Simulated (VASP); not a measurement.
The system is GaSb5.

```
Ga Sb
1.0
     3.31557    0.00000    0.00000
    -1.65778    2.87137    0.00000
     0.00000    0.00000   16.66968
Ga Sb
1 5
Cartesian
  0.0000 0.0000 0.0000
  1.6578 0.9571 14.0078
  0.0000 0.0000 11.1721
  1.6578 0.9571 8.3348
  0.0000 0.0000 5.4976
  1.6578 0.9571 2.6618
```

The cell was generated, and may not be a known phase.

- Program: VASP 6.6.1
- Task: relaxation of cell and atoms
- Functional: PBE
- Potentials or basis: VASP PAW PBE potentials, release 64 (Ga_d, Sb)
- Cutoff: 600 eV
- k mesh: 12 × 12 × 4
- Occupations: gaussian, width 0.1 eV
- Spin: no spin polarisation

At the start: pressure 0.2 GPa; volume 26.45 Å³/atom.

Task: How do energy, volume and symmetry change on relaxing?

Result: Over 26 steps the energy falls by 6.5 meV/atom and the volume is 26.26 Å³/atom (-0.7 %); space group P-6m2 (No. 187, to 0.1 Å) before and after.

The path:
```tsv
step	energy change (eV)	largest force (eV/Å)	pressure (GPa)	volume (Å³)
1	0.0000	0.1955	0.17	158.70
2	-0.0054	0.1689	-0.10	159.33
3	-0.0111	0.0935	-0.85	161.22
4	-0.0132	0.0847	-0.81	161.03
5	-0.0186	0.0614	-0.68	160.44
6	-0.0273	0.0488	-0.42	159.27
7	-0.0210	0.1823	0.38	156.89
8	-0.0304	0.0875	-0.21	158.54
9	-0.0306	0.1032	-0.13	158.27
10	-0.0306	0.0995	-0.15	158.33
11	-0.0316	0.0970	-0.06	158.06
12	-0.0335	0.0884	0.20	157.26
13	-0.0323	0.0658	0.75	155.65
14	-0.0339	0.0824	0.37	156.74
15	-0.0346	0.0779	0.34	156.80
16	-0.0362	0.0638	0.26	156.95
17	-0.0374	0.0335	0.11	157.26
18	-0.0377	0.0303	0.04	157.44
19	-0.0380	0.0239	-0.09	157.81
20	-0.0382	0.0212	-0.04	157.69
21	-0.0382	0.0196	0.00	157.57
22	-0.0382	0.0171	0.09	157.34
23	-0.0383	0.0189	0.02	157.51
24	-0.0384	0.0170	0.02	157.51
25	-0.0386	0.0116	0.01	157.53
26	-0.0388	0.0010	-0.02	157.56
```

Final structure:
```
Ga Sb
1.0
     3.37262    0.00000    0.00000
    -1.68631    2.92078    0.00000
     0.00000    0.00000   15.99476
Ga Sb
1 5
Direct
  0.00000 0.00000 0.00000
  0.66667 0.33333 0.84679
  0.00000 0.00000 0.67130
  0.66667 0.33333 0.50000
  0.00000 0.00000 0.32870
  0.66667 0.33333 0.15321
```

Caveat: the highest band isn't always empty, so the run may have too few bands.

Timing: the PBE cell relaxation behind this (6 atoms in its input) needed 80 min on one MPI rank of Intel Xeon Platinum 8488C (Sapphire Rapids). The command was `mpirun -np 1 vasp_std > vasp.out`. The host was shared with other jobs.

Refining the calculation:

The output of the VASP run above holds a warning:

```
Your highest band is occupied at some k-points! Unless you are
performing a calculation for an insulator or semiconductor, without
unoccupied bands, you have included TOO FEW BANDS!! Please increase
the parameter NBANDS in file INCAR to ensure that the highest band
is unoccupied at all k-points. It is always recommended to include
a few unoccupied bands to accelerate the convergence of
molecular-dynamics runs (even for insulators or semiconductors),
since the presence of unoccupied bands improves wavefunction
prediction and helps to suppress 'band-crossings'.
```

With 23 bands the highest one wasn't always empty. A run without an empty band can't tell whether further states should be occupied, and if they should, its results are off.

So the calculation was run again with this line in the INCAR, and nothing else changed:

```
NBANDS = 33
```

The warning no longer appears.

|  | first run | second run |
| --- | --- | --- |
| relaxed volume per atom (Å³) | 26.26 | 26.26 |
| relaxed length of the first cell vector (Å) | 3.373 | 3.373 |
| relaxed length of the third cell vector (Å) | 15.995 | 15.988 |

Here the values hardly move, which could only be known by checking.

Both runs used VASP 6.6.1, the later one in a build with local bug fixes. The second took 42 min on one core of an Intel Xeon 6975P-C, on a shared host.
